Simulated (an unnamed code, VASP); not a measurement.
One calculation of Si4Ge, two programs

```
Si Ge
1.0
     2.86002    0.00000    0.00000
    -1.43001    2.47685    0.00000
     0.00000    0.00000   22.60588
Si Ge
8 2
Direct
  0.33333 0.66667 0.95000
  0.33333 0.66667 0.15000
  0.33333 0.66667 0.35000
  0.33333 0.66667 0.55000
  0.66667 0.33333 0.05000
  0.66667 0.33333 0.45000
  0.66667 0.33333 0.65000
  0.66667 0.33333 0.85000
  0.33333 0.66667 0.75000
  0.66667 0.33333 0.25000
```

Alike in both runs: task relaxation of cell and atoms; functional PBE; k mesh 6 × 6 × 1; occupations gaussian, width 0.1 eV; no spin polarisation.

|  | VASP | unnamed code |
| --- | --- | --- |
| version | VASP 6.6.1 | unnamed code |
| potentials or method | VASP PAW PBE potentials, release 64 (Si, Ge_d), cutoff 600 eV | scalar-relativistic, plane waves, PAW |
| valence electrons in the cell | 60 | 60 |

|  | VASP | unnamed code | unnamed code less VASP |
| --- | --- | --- | --- |
| gap on the k mesh at the Fermi level, each at its own relaxed structure (eV) | none | none | - |
| relaxed volume (Å³/atom) | 15.94 | 15.58 | -0.358 |
| relaxed cell length with the largest relative difference (Å) | 2.910 | 2.866 | -0.0445 |

A gap of «none» marks a metal or a gap that the smearing closes.

The k mesh is coarse, so the values compare programs but aren't converged. Noted on VASP's run: too few bands were computed for a metal, which may touch its energy and stress.

Time and hardware:

|  | VASP | unnamed code |
| --- | --- | --- |
| wall time | not given | 28 s |
| run on | 1 core | 1 thread |
| processor | AMD EPYC 7R13 (Zen 3) | Arm Neoverse V1 |
| launch command | `mpirun -np 1 vasp_std > vasp.out` | `dft run input.yaml --threads 1 --pin off --max-ram 2560MiB --backend cpu --events-out ev --progress --plain --runs-dir out` |

Each run was timed once on a shared host, so it is rough. The unnamed code's time covers its whole relaxation, of 7 steps. The unnamed code was a development build. These times show the scale of the cost.

Checking the settings:

There is a warning in the output of the VASP run above:

```
Your highest band is occupied at some k-points! Unless you are
performing a calculation for an insulator or semiconductor, without
unoccupied bands, you have included TOO FEW BANDS!! Please increase
the parameter NBANDS in file INCAR to ensure that the highest band
is unoccupied at all k-points. It is always recommended to include
a few unoccupied bands to accelerate the convergence of
molecular-dynamics runs (even for insulators or semiconductors),
since the presence of unoccupied bands improves wavefunction
prediction and helps to suppress 'band-crossings'.
```

With 36 bands the highest one wasn't always empty. A run without an empty band can't tell whether further states should be occupied, and if they should, its results are off.

So the calculation was run again with this line in the INCAR, and nothing else changed:

```
NBANDS = 51
```

The warning no longer appears.

|  | first run | second run |
| --- | --- | --- |
| energy per atom, σ → 0 (eV) | -4.7345 | -4.7231 |
| relaxed volume per atom (Å³) | 15.94 | 15.57 |
| relaxed length of the first cell vector (Å) | 2.910 | 2.864 |

With the change the energy per atom rises by 0.0114 eV and the relaxed volume per atom shrinks by 0.37 Å³ (2.3 %). A relaxation stops anywhere within its force threshold, so in a soft cell part of that change may come from there. The second run ends at a higher free energy than the first, so it may have settled in another state. The second run ends far from its input cell, whose plane waves it kept, so it should be relaxed again from there. The other settings and the input cell are as before, and weren't tested.

Both runs used VASP 6.6.1, the later one in a build with local bug fixes that don't change this comparison.
